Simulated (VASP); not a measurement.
Consider Ba2H3NO6, space group P-62m.

The structure is hexagonal, space group P-62m (No. 189). The conventional cell has a = 7.072 Å, b = 7.072 Å, c = 3.840 Å, α = 90.00°, β = 90.00°, γ = 120.00°. Ba has 9 O at 2.82 to 3.05 Å and 6 H at 3.10 Å nearest. Nearest to O lie 1 H at 0.98 Å and 4 Ba at 2.82 Å. Nearest to O lie 1 N at 1.27 Å and 4 H at 2.72 Å and 2 Ba at 3.05 Å. Nearest to N lie 3 O at 1.27 Å. Nearest to H lie 5 O at 0.98 to 2.72 Å and 2 N at 2.93 Å and 4 Ba at 3.10 Å. Farther neighbours and most contacts between anions are not listed.

```
Ba O N H
1.0
     7.07207    0.00000    0.00000
    -3.53603    6.12459    0.00000
     0.00000    0.00000    3.83996
Ba O N H
2 6 1 3
Direct
  0.66667 0.33333 0.00000
  0.33333 0.66667 0.00000
  0.00000 0.45186 0.50000
  0.54814 0.54814 0.50000
  0.45186 0.00000 0.50000
  0.82052 0.00000 0.00000
  0.00000 0.82052 0.00000
  0.17948 0.17948 0.00000
  0.00000 0.00000 0.00000
  0.00000 0.31379 0.50000
  0.68621 0.68621 0.50000
  0.31379 0.00000 0.50000
```

Level of theory: PBE; plane waves and PAW (Ba_sv, O, N, H), in VASP 6.6.1. Run with PAW datasets (Ba_sv, O, N, H), PAW release PBE 64, 4×4×6 k-mesh, ENCUT 400 eV, ISMEAR 0, SIGMA 0.05 eV. Semilocal functionals make the gap too small, so transition levels near the band edges are uncertain.

Q: What does the calculation give for the Born effective charge?

Neutrality makes the Born charges add up to zero. The most electronegative element, O, alone carries negative charge. Symmetry leaves 5 kinds of site among the 12 atoms, and equivalent atoms share their principal values. Mean Born effective charge: Ba1 2.60, O3 -1.49, O6 -1.11, N9 1.92, H10 0.23 e.

Born effective charge (e), principal values of the symmetric part by kind of site:

| atom | atoms with these values | low | middle | high | mean |
| --- | --- | --- | --- | --- | --- |
| Ba1 | 2 | 2.55 | 2.55 | 2.70 | 2.60 |
| O3 | 3 | -1.82 | -1.82 | -0.84 | -1.49 |
| O6 | 3 | -2.16 | -0.80 | -0.38 | -1.11 |
| N9 | 1 | 0.12 | 2.82 | 2.82 | 1.92 |
| H10 | 3 | 0.11 | 0.22 | 0.36 | 0.23 |

In full for H10:

```
0.20 0.05 0.00
0.05 0.14 0.00
0.00 0.00 0.36
```

Measured cost of this study's runs, whether or not they are used above (VASP), on shared hosts:

| run | level | formula | atoms | charge | k-mesh | cutoff | hardware | wall time |
| --- | --- | --- | --- | --- | --- | --- | --- | --- |
| cell relaxation | PBE | Ba2H3NO6 | 12 | 0 | 3×3×4 | 520 eV | 4 MPI ranks of Intel Xeon Platinum 8259CL at 2.50GHz (Skylake/Cascade Lake) | 15 s |
| DFPT phonons and dielectric response | PBE | Ba2H3NO6 | 12 | 0 | 4×4×6 | 400 eV | 4 MPI ranks of Intel Xeon Platinum 8259CL at 2.50GHz (Skylake/Cascade Lake) | 24 min |
| SCF | PBE | Ba2H3NO6 | 24 | 0 | 2×2×2 | 400 eV | 4 MPI ranks of Intel Xeon Platinum 8259CL at 2.50GHz (Skylake/Cascade Lake) | 33 s |
| relaxation of atoms | PBE | F | 2 | 0 | 1×1×1 | 400 eV | 4 MPI ranks of Intel Xeon Platinum 8259CL at 2.50GHz (Skylake/Cascade Lake) | 21 s |
| partial density | PBE, spin-polarised | Ba4H6N2O12F | 25 | 0 | 2×2×2 | 400 eV | 4 MPI ranks of Intel Xeon Platinum 8259CL at 2.50GHz (Skylake/Cascade Lake) | 4.6 s |
| partial density | PBE, spin-polarised | Ba4H6N2O12F | 25 | +1 | 2×2×2 | 400 eV | 4 MPI ranks of Intel Xeon Platinum 8259CL at 2.50GHz (Skylake/Cascade Lake) | 4.2 s |
| cell relaxation | PBE | Ba2H3NO6 | 12 | 0 | 3×3×4 | 520 eV | 4 MPI ranks of AMD EPYC 9R45 (Zen 5) | 90 s |

[Lines on the potential files, build, host, timing and source positions are cut from VASP's logs without a mark.]

[Logs are printed without paths, hosts, clocks, repeated set-up lines and the standing remarks that a program may print on its own settings, such as how far it seeks lower states.]

[Hosts, paths, dates, database ids (printed as entryN), source tags and the programs' standing remarks are cut or masked in the printed files.]

[Runs that stopped without an error message from VASP are left out.]

[In band tables of VASP the shares of atoms and orbitals are scaled to a sum of 1 inside the atoms' spheres.]
